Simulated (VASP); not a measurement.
# GW on CdSe: a test of the settings, part 2 of 3

Aim: test the GW correction to the gap of CdSe. The starting structure is a cell with measured lattice constants from the literature and the atomic positions of a computed structure of the Materials Project. Cell and atoms stay as given.

VASP 6.6.1.

Results so far: G0W0 (response cutoff 100 eV, 3×3×3 mesh) 1.15 eV; G0W0 (response cutoff 160 eV, 3×3×3 mesh) 1.13 eV.

### 4. G0W0 (response cutoff 240 eV, 3×3×3 mesh)

Level of this step: G0W0 on LDA; plane waves and PAW (Cd_GW, Se_GW) (VASP).

It reads the orbitals and their derivatives (WAVECAR and WAVEDER) of a run with the empty bands, which follows a ground-state run; neither is shown.

INCAR reads:

```
SYSTEM = CdSe
PREC = Accurate
ENCUT = 300
ISMEAR = 0
SIGMA = 0.01
LREAL = .FALSE.
GGA = CA
NBANDS = 468
ALGO = EVGW0
NELMGW = 1
ENCUTGW = 240
NOMEGA = 40
PRECFOCK = Fast
NBANDSGW = 20
LWAVE = .FALSE.
LCHARG = .FALSE.
```

POSCAR reads:

```
CdSe
1.0
    0.0000000000      3.0250000000      3.0250000000
    3.0250000000      0.0000000000      3.0250000000
    3.0250000000      3.0250000000      0.0000000000
Cd Se
1 1
Direct
    0.0000000000      0.0000000000      0.0000000000
    0.2500000000      0.2500000000      0.2500000000
```

KPOINTS reads:

```
Automatic mesh
0
Gamma
3 3 3
0 0 0
```

Potentials, in the order of the species: Cd_GW and Se_GW (LDA family, release 64).

On the command line:

```bash
> mpirun -np 4 vasp_std
```

What it wrote:

```text
[banner, memory and clock lines left out]
running    4 mpi-ranks, on    1 nodes
[...]
|                                                                             |
|           W    W    AA    RRRRR   N    N  II  N    N   GGGG   !!!           |
|           W    W   A  A   R    R  NN   N  II  NN   N  G    G  !!!           |
|           W    W  A    A  R    R  N N  N  II  N N  N  G       !!!           |
|           W WW W  AAAAAA  RRRRR   N  N N  II  N  N N  G  GGG   !            |
|           WW  WW  A    A  R   R   N   NN  II  N   NN  G    G                |
|           W    W  A    A  R    R  N    N  II  N    N   GGGG   !!!           |
|                                                                             |
|     The default for ENCUTGWSOFT is different in this version of VASP.       |
|     please manually set ENCUTGWSOFT =240 in the INCAR file.                 |
|                                                                             |

 LDA part: xc-table for (Slater(with rela. corr.)+CA(PZ))
[...]
min. memory requirement per mpi rank    271.7 MB, per node   1086.8 MB

 allocating  10 responsefunctions rank=   472
 shmem allocating  40 responsefunctions rank=   472
 response function shared by NCSHMEM nodes    1
 Doing           10  frequencies on each core in blocks of           40
NQ=   1    0.0000    0.0000    0.0000,
|.........|.........|.........|.........|.........|.........|.........|.........
 performed        297000 updates of chi_q(r,r)
 total number of BLAS operations        502.19 Gflops
NQ=   2    0.3333    0.0000    0.0000,
|.........|.........|.........|.........|.........|.........|.........|.........
 performed        838000 updates of chi_q(r,r)
 total number of BLAS operations       1450.67 Gflops
NQ=   3    0.3333    0.3333    0.0000,
|.........|.........|.........|.........|.........|.........|.........|.........
 performed       1398000 updates of chi_q(r,r)
 total number of BLAS operations       2448.80 Gflops
NQ=   4   -0.3333    0.3333    0.0000,
|.........|.........|.........|.........|.........|.........|.........|.........
 performed       2089000 updates of chi_q(r,r)
 total number of BLAS operations       3649.37 Gflops
 resolving degeneracies of screened two electron integrals

 calculate QP shifts <psi_nk| G(iteration)W_0 |psi_nk>: iteration 1
 entering main loop
[key lines of the parts left out:]
E-fermi :   2.3680
```

Run time: 52 s. Hardware: 4 MPI ranks of Intel Xeon Platinum 8259CL at 2.50GHz (Skylake/Cascade Lake), shared host; peak memory 1.4 GiB; 3.4 min of CPU time.

From OUTCAR (step 4):

```text
 QP shifts <psi_nk| G(iteration)W_0 |psi_nk>: iteration 1
 for sc-GW calculations column KS-energies equals QP-energies in previous step
 and V_xc(KS)=  KS-energies - (<T + V_ion + V_H > + <T+V_H+V_ion>^1  + <V_x>^1)
 k-point   1 :       0.0000    0.0000    0.0000
  band No.  KS-energies  QP-energies   sigma(KS)   V_xc(KS)     V^pw_x(r,r')   Z            occupation Imag(sigma)
    ...
      6      -5.4886      -7.5530     -18.4742     -15.5271     -23.1102       0.7005       2.0000       0.0030
      7       2.2105       1.4996     -13.8787     -12.9222     -15.5025       0.7432       2.0000      -0.2508
      8       2.2105       1.4996     -13.8787     -12.9222     -15.5025       0.7432       2.0000      -0.2508
      9       2.2105       1.4996     -13.8787     -12.9222     -15.5025       0.7432       2.0000      -0.2508
     10       2.5254       2.6694      -9.9858     -10.1727      -5.5886       0.7703       0.0000      -0.4005
     11       7.9247       8.1191      -9.4386      -9.6962      -4.6445       0.7545       0.0000      -0.3210
     12       7.9247       8.1191      -9.4386      -9.6962      -4.6445       0.7545       0.0000      -0.3210
     13       7.9247       8.1191      -9.4386      -9.6962      -4.6445       0.7545       0.0000      -0.3210
    ...

[... 1 part as in an earlier step ...]

[... 2 further parts left out ...]
[key lines of the parts left out:]
E-fermi :   2.3680
```

G0W0 (response cutoff 240 eV, 3×3×3 mesh): the quasiparticle gap on this mesh is 1.170 eV, +0.855 eV from the LDA gap on the same points, with 468 bands.

### 5. GW0 with iterated eigenvalues (response cutoff 160 eV, 3×3×3 mesh)

It reads the orbitals and their derivatives (WAVECAR and WAVEDER) of a run with the empty bands, which follows a ground-state run; neither is shown.

INCAR: that of step 4 with these lines changed.

```diff
@@ -7,6 +7,6 @@
 GGA = CA
-NBANDS = 468
+NBANDS = 256
 ALGO = EVGW0
-NELMGW = 1
-ENCUTGW = 240
+NELMGW = 4
+ENCUTGW = 160
 NOMEGA = 40
```

POSCAR is that of step 4.

KPOINTS is that of step 4.

On the command line:

```bash
> mpirun -np 4 vasp_std
```

What it wrote:

```text
[banner, memory and clock lines left out]
running    4 mpi-ranks, on    1 nodes
[...]
[... a notice as in an earlier step ...]

 LDA part: xc-table for (Slater(with rela. corr.)+CA(PZ))
 , standard interpolation
 found WAVECAR, reading the header
 POSCAR, INCAR and KPOINTS ok, starting setup
[...]
reading WAVECAR
 the WAVECAR file was read successfully
 initial charge from wavefunction
 available memory per node:    127.93 GB, setting MAXMEM to    130997

 The Fermi energy was updated, please check that it is located mid-gap
 values below the HOMO (VB) or above the LUMO (CB) will cause erroneous energies
 E-fermi :   2.3680

 calculate exact exchange contribution
 the WAVEDER file was read successfully
 [... a notice as in an earlier step ...]

energies w=
    0.000    0.000    0.319    0.000    0.637    0.000    0.950    0.000
    1.259    0.000    1.561    0.000    1.857    0.000    2.146    0.000
    2.429    0.000    2.705    0.000    2.977    0.000    3.246    0.000
[...]
calculate QP shifts <psi_nk| G(iteration)W_0 |psi_nk>: iteration 3
 allocating  10 responsefunctions rank=   260
 shmem allocating  40 responsefunctions rank=   260
 response function shared by NCSHMEM nodes    1
 Doing           10  frequencies on each core in blocks of           40
NQ=   1    0.0000    0.0000    0.0000,
|.........|.........|.........|.........|.........|.........|.........|.........
 performed        161000 updates of chi_q(r,r)
 total number of BLAS operations         86.40 Gflops
NQ=   2    0.3333    0.0000    0.0000,
|.........|.........|.........|.........|.........|.........|.........|.........
 performed        455000 updates of chi_q(r,r)
 total number of BLAS operations        240.61 Gflops
NQ=   3    0.3333    0.3333    0.0000,
|.........|.........|.........|.........|.........|.........|.........|.........
 performed        759000 updates of chi_q(r,r)
 total number of BLAS operations        387.96 Gflops
NQ=   4   -0.3333    0.3333    0.0000,
|.........|.........|.........|.........|.........|.........|.........|.........
 performed       1135000 updates of chi_q(r,r)
 total number of BLAS operations        585.11 Gflops
 resolving degeneracies of screened two electron integrals

 calculate QP shifts <psi_nk| G(iteration)W_0 |psi_nk>: iteration 4
 entering main loop
```

It took 69 s on 4 MPI ranks; peak memory 0.75 GiB; 4.5 min of CPU time.

Parts of OUTCAR (step 5):

```text
 QP shifts <psi_nk| G(iteration)W_0 |psi_nk>: iteration 2
 k-point   1 :       0.0000    0.0000    0.0000
  band No. old QP-enery  QP-energies   sigma(KS)   T+V_ion+V_H  V^pw_x(r,r')   Z            occupation Imag(sigma)
    ...
      6      -7.4159      -7.9527     -18.2199      10.0385     -23.1102       0.7013       2.0000      -0.1272
      7       1.6419       1.5181     -13.6570      15.1327     -15.5025       0.7450       2.0000      -0.1408
      8       1.6419       1.5181     -13.6570      15.1327     -15.5025       0.7450       2.0000      -0.1408
      9       1.6419       1.5181     -13.6570      15.1327     -15.5025       0.7450       2.0000      -0.1408
     10       2.7742       2.7990      -9.8919      12.6981      -5.5886       0.7734       0.0000      -0.3994
     11       8.1828       8.2209      -9.3878      17.6210      -4.6445       0.7561       0.0000      -0.3148
     12       8.1828       8.2209      -9.3878      17.6210      -4.6445       0.7561       0.0000      -0.3148
     13       8.1828       8.2209      -9.3878      17.6210      -4.6445       0.7561       0.0000      -0.3148
    ...

 QP shifts <psi_nk| G(iteration)W_0 |psi_nk>: iteration 3
 k-point   1 :       0.0000    0.0000    0.0000
  band No. old QP-enery  QP-energies   sigma(KS)   T+V_ion+V_H  V^pw_x(r,r')   Z            occupation Imag(sigma)
    ...
      6      -7.9527      -8.1018     -18.2039      10.0385     -23.1102       0.7011       2.0000      -0.1449
      7       1.5181       1.4892     -13.6534      15.1327     -15.5025       0.7452       2.0000      -0.1425
      8       1.5181       1.4892     -13.6534      15.1327     -15.5025       0.7452       2.0000      -0.1425
      9       1.5181       1.4892     -13.6534      15.1327     -15.5025       0.7452       2.0000      -0.1425
     10       2.7990       2.7994      -9.8986      12.6981      -5.5886       0.7749       0.0000      -0.3995
     11       8.2209       8.2249      -9.3948      17.6210      -4.6445       0.7554       0.0000      -0.3158
     12       8.2209       8.2249      -9.3948      17.6210      -4.6445       0.7554       0.0000      -0.3158
     13       8.2209       8.2249      -9.3948      17.6210      -4.6445       0.7554       0.0000      -0.3158
    ...

 QP shifts <psi_nk| G(iteration)W_0 |psi_nk>: iteration 4
 k-point   1 :       0.0000    0.0000    0.0000
  band No. old QP-enery  QP-energies   sigma(KS)   T+V_ion+V_H  V^pw_x(r,r')   Z            occupation Imag(sigma)
    ...
      6      -8.1018      -8.1431     -18.1992      10.0385     -23.1102       0.7011       2.0000      -0.1498
      7       1.4892       1.4819     -13.6533      15.1327     -15.5025       0.7471       2.0000      -0.1430
      8       1.4892       1.4819     -13.6533      15.1327     -15.5025       0.7471       2.0000      -0.1430
      9       1.4892       1.4819     -13.6533      15.1327     -15.5025       0.7471       2.0000      -0.1430
     10       2.7994       2.7985      -9.8999      12.6981      -5.5886       0.7750       0.0000      -0.3996
     11       8.2249       8.2247      -9.3964      17.6210      -4.6445       0.7554       0.0000      -0.3160
     12       8.2249       8.2247      -9.3964      17.6210      -4.6445       0.7554       0.0000      -0.3160
     13       8.2249       8.2247      -9.3964      17.6210      -4.6445       0.7554       0.0000      -0.3160
    ...

[... 3 parts as in an earlier step ...]

[... 1 further part left out ...]
[key lines of the parts left out:]
E-fermi :   2.3680
```

GW0 with iterated eigenvalues (response cutoff 160 eV, 3×3×3 mesh): the quasiparticle gap on this mesh is 1.317 eV, +1.002 eV from the LDA gap on the same points, with 256 bands.

### 6. G0W0 (response cutoff 100 eV, 4×4×4 mesh)

It reads the orbitals and their derivatives (WAVECAR and WAVEDER) of a run with the empty bands, which follows a ground-state run; neither is shown.

INCAR: that of step 5 with these lines changed.

```diff
@@ -7,6 +7,6 @@
 GGA = CA
-NBANDS = 256
+NBANDS = 128
 ALGO = EVGW0
-NELMGW = 4
-ENCUTGW = 160
+NELMGW = 1
+ENCUTGW = 100
 NOMEGA = 40
```

POSCAR is that of step 5.

KPOINTS reads:

```
Automatic mesh
0
Gamma
4 4 4
0 0 0
```

On the command line:

```bash
> mpirun -np 4 vasp_std
```

What it wrote:

```text
[banner, memory and clock lines left out]
running    4 mpi-ranks, on    1 nodes
[...]
[... a notice as in an earlier step ...]

 LDA part: xc-table for (Slater(with rela. corr.)+CA(PZ))
 , standard interpolation
 found WAVECAR, reading the header
 POSCAR, INCAR and KPOINTS ok, starting setup
[...]
reading WAVECAR
 the WAVECAR file was read successfully
 initial charge from wavefunction
 available memory per node:    127.52 GB, setting MAXMEM to    130584

 The Fermi energy was updated, please check that it is located mid-gap
 values below the HOMO (VB) or above the LUMO (CB) will cause erroneous energies
 E-fermi :   2.3235

 calculate exact exchange contribution
 the WAVEDER file was read successfully
 [... a notice as in an earlier step ...]

energies w=
    0.000    0.000    0.297    0.000    0.591    0.000    0.883    0.000
    1.169    0.000    1.450    0.000    1.725    0.000    1.993    0.000
    2.256    0.000    2.513    0.000    2.765    0.000    3.015    0.000
[...]
total number of BLAS operations        103.84 Gflops
NQ=   4    0.2500    0.2500    0.0000,
|.........|.........|.........|.........|.........|.........|.........|.........
 performed       1100000 updates of chi_q(r,r)
 total number of BLAS operations        149.33 Gflops
NQ=   5    0.5000    0.2500    0.0000,
|.........|.........|.........|.........|.........|.........|.........|.........
 performed       1534000 updates of chi_q(r,r)
 total number of BLAS operations        202.72 Gflops
NQ=   6   -0.2500    0.2500    0.0000,
|.........|.........|.........|.........|.........|.........|.........|.........
 performed       1927000 updates of chi_q(r,r)
 total number of BLAS operations        251.85 Gflops
NQ=   7    0.5000    0.5000    0.0000,
|.........|.........|.........|.........|.........|.........|.........|.........
 performed       2176000 updates of chi_q(r,r)
 total number of BLAS operations        278.74 Gflops
NQ=   8   -0.2500    0.5000    0.2500,
|.........|.........|.........|.........|.........|.........|.........|.........
 performed       2487000 updates of chi_q(r,r)
 total number of BLAS operations        312.23 Gflops
 resolving degeneracies of screened two electron integrals

 calculate QP shifts <psi_nk| G(iteration)W_0 |psi_nk>: iteration 1
 entering main loop
```

Run time: 34 s. Hardware: 4 MPI ranks; peak memory 0.66 GiB.

From OUTCAR (step 6):

```text
 QP shifts <psi_nk| G(iteration)W_0 |psi_nk>: iteration 1
 for sc-GW calculations column KS-energies equals QP-energies in previous step
 and V_xc(KS)=  KS-energies - (<T + V_ion + V_H > + <T+V_H+V_ion>^1  + <V_x>^1)
 k-point   1 :       0.0000    0.0000    0.0000
  band No.  KS-energies  QP-energies   sigma(KS)   V_xc(KS)     V^pw_x(r,r')   Z            occupation Imag(sigma)
    ...
      6      -5.4797      -7.2582     -18.0936     -15.5290     -23.1010       0.6935       2.0000       0.3608
      7       2.1438       1.7709     -13.4339     -12.9247     -15.2705       0.7323       2.0000       0.1697
      8       2.1438       1.7709     -13.4339     -12.9247     -15.2705       0.7323       2.0000       0.1697
      9       2.1438       1.7709     -13.4339     -12.9247     -15.2705       0.7323       2.0000       0.1697
     10       2.5032       2.9369      -9.6071     -10.1774      -5.9460       0.7607       0.0000      -0.0420
     11       7.9117       8.3374      -9.1413      -9.7070      -4.7287       0.7525       0.0000      -0.0896
     12       7.9117       8.3374      -9.1413      -9.7070      -4.7287       0.7525       0.0000      -0.0896
     13       7.9117       8.3374      -9.1413      -9.7070      -4.7287       0.7525       0.0000      -0.0896
    ...

[... 1 part as in an earlier step ...]

[... 2 further parts left out ...]
[key lines of the parts left out:]
E-fermi :   2.3235
```

G0W0 (response cutoff 100 eV, 4×4×4 mesh): the quasiparticle gap on this mesh is 1.166 eV, +0.807 eV from the LDA gap on the same points, with 128 bands.

### Correction: the frequency grid was too coarse

The main run discussed here is from an earlier part, so its input isn't shown above.

One thing was left open. The log of the run of G0W0 on LDA for CdSe with 128 bands and a gap of 1.152 eV says:

```text
 -----------------------------------------------------------------------------
|                                                                             |
|           W    W    AA    RRRRR   N    N  II  N    N   GGGG   !!!           |
|           W    W   A  A   R    R  NN   N  II  NN   N  G    G  !!!           |
|           W    W  A    A  R    R  N N  N  II  N N  N  G       !!!           |
|           W WW W  AAAAAA  RRRRR   N  N N  II  N  N N  G  GGG   !            |
|           WW  WW  A    A  R   R   N   NN  II  N   NN  G    G                |
|           W    W  A    A  R    R  N    N  II  N    N   GGGG   !!!           |
|                                                                             |
|     Automatic setting of frequency mesh for GW failed. Frequency mesh       |
|     properly not suitable for determining QP energies. Consider             |
|     increasing number of kpoints.                                           |
|                                                                             |
 -----------------------------------------------------------------------------
```

With NOMEGA = 40 and the range left to VASP, the grid reaches 239 eV, and near 10 eV its points lie 0.64 eV apart. Its first step, 0.44 eV, is too large beside a starting gap of 0.31 eV. The warning suggests more k points, but the grid itself can be refined on the same mesh. A coarse grid also brings a wide broadening, because the default CSHIFT goes as OMEGAMAX/NOMEGA, and that shifts the quasiparticle levels.

The rerun takes more frequencies, sets the end of the grid's dense part (OMEGAMAX), and fixes CSHIFT so that grid and broadening can be tested one at a time. After a fresh ground state and empty bands, the GW step runs with these changes:

```diff
-NOMEGA = 40
+NOMEGA = 384
+MAXMEM = 1400
+OMEGAMAX = 30
+CSHIFT = 0.2
```

MAXMEM only caps each rank's memory. Started by `mpirun -np 4 vasp_std`, it gives these band edges in OUTCAR:

```text
 k-point   1 :       0.0000    0.0000    0.0000
  band No.  KS-energies  QP-energies   sigma(KS)   V_xc(KS)     V^pw_x(r,r')   Z            occupation Imag(sigma)
    ...
      9       2.2105       1.9268     -13.3059     -12.9222     -15.5025       0.7393       2.0000       0.0437
     10       2.5254       3.0038      -9.5445     -10.1727      -5.5886       0.7615       0.0000      -0.0474
```

One finer run alone wouldn't show convergence, so it is part of a series:

| run | NOMEGA | OMEGAMAX (eV) | CSHIFT (eV) | spacing near 10 eV (eV) | grid warning | gap (eV) | wall time |
| --- | --- | --- | --- | --- | --- | --- | --- |
| first run | 40 | default | default | 0.64 | yes | 1.152 | 9.8 s |
| the same again | 40 | default | default | 0.64 | yes | 1.152 | 15 s |
| test | 192 | 30 | 0.4 | 0.12 | yes | 1.108 | 18 s |
| test | 192 | 30 | 0.2 | 0.12 | yes | 1.082 | 20 s |
| rerun | 384 | 30 | 0.2 | 0.12 | no | 1.077 | 24 s |
| test | 384 | 30 | 0.1 | 0.12 | no | 1.078 | 21 s |

Doubling the grid from 192 to 384 points moves the gap by 5 meV, and the warning is gone. By the logs the larger grid is no finer near 10 eV, so it doesn't test the spacing there. Halving the broadening from 0.4 to 0.2 eV moves it by 26 meV, and halving it again by 1 meV. Apart from that spacing, the frequency integration is now good to about 0.02 eV. The first run was on 4 MPI ranks of Intel Xeon Platinum 8259CL at 2.50GHz (Skylake/Cascade Lake), shared host. The new runs used another build of VASP 6.6.1, on 4 MPI ranks of AMD EPYC (Zen 3) in a virtual machine, shared host.

Each of these GW runs was repeated in this way:

| run | first gap (eV) | rerun (eV) | change (eV) | NOMEGA | last doubling (eV) | wall time, on various hosts |
| --- | --- | --- | --- | --- | --- | --- |
| G0W0 on LDA, 128 bands, ENCUTGW 100 eV, 3×3×3 mesh | 1.152 | 1.077 | -0.075 | 40 → 384 | -0.005 | 9.8 s (4 ranks) → 24 s (4 ranks) |
| G0W0 on LDA, 256 bands, ENCUTGW 160 eV, 3×3×3 mesh | 1.132 | 1.120 | -0.012 | 40 → 384 | +0.001 | 20 s (4 ranks) → 50 s (4 ranks) |
| evGW0 on LDA, 256 bands, ENCUTGW 160 eV, 3×3×3 mesh (step 5) | 1.317 | 1.296 | -0.021 | 40 → 384 | +0.002 | 69 s (4 ranks) → 1.8 min (8 ranks) |
| G0W0 on LDA, 468 bands, ENCUTGW 240 eV, 3×3×3 mesh (step 4) | 1.170 | 1.142 | -0.028 | 40 → 384 | +0.004 | 52 s (4 ranks) → 2.3 min (13 ranks) |
| G0W0 on LDA, 128 bands, ENCUTGW 100 eV, 4×4×4 mesh (step 6) | 1.166 | 1.125 | -0.041 | 40 → 384 | -0.001 | 34 s (4 ranks) → 38 s (8 ranks) |

The coarse grids put every gap too high, by 0.01 to 0.08 eV. The reruns' values replace them. The error isn't the same in every run: differences between these gaps change by up to 0.06 eV, so comparisons between the runs should be read from the reruns too. Any other number above that rests on the quasiparticle levels is still that of the coarse grid. Convergence in the bands, the response cutoff and the k mesh is a separate matter, which this test doesn't settle.

(Continued in part 3 of 3.)

[Lines on the potential files, build, host, timing and source positions are cut from VASP's logs without a mark.]

[Logs are printed without paths, hosts, clocks, repeated set-up lines and the standing remarks that a program may print on its own settings, such as how far it seeks lower states.]

[Hosts, paths, dates, database ids (printed as entryN), source tags and the programs' standing remarks are cut or masked in the printed files.]
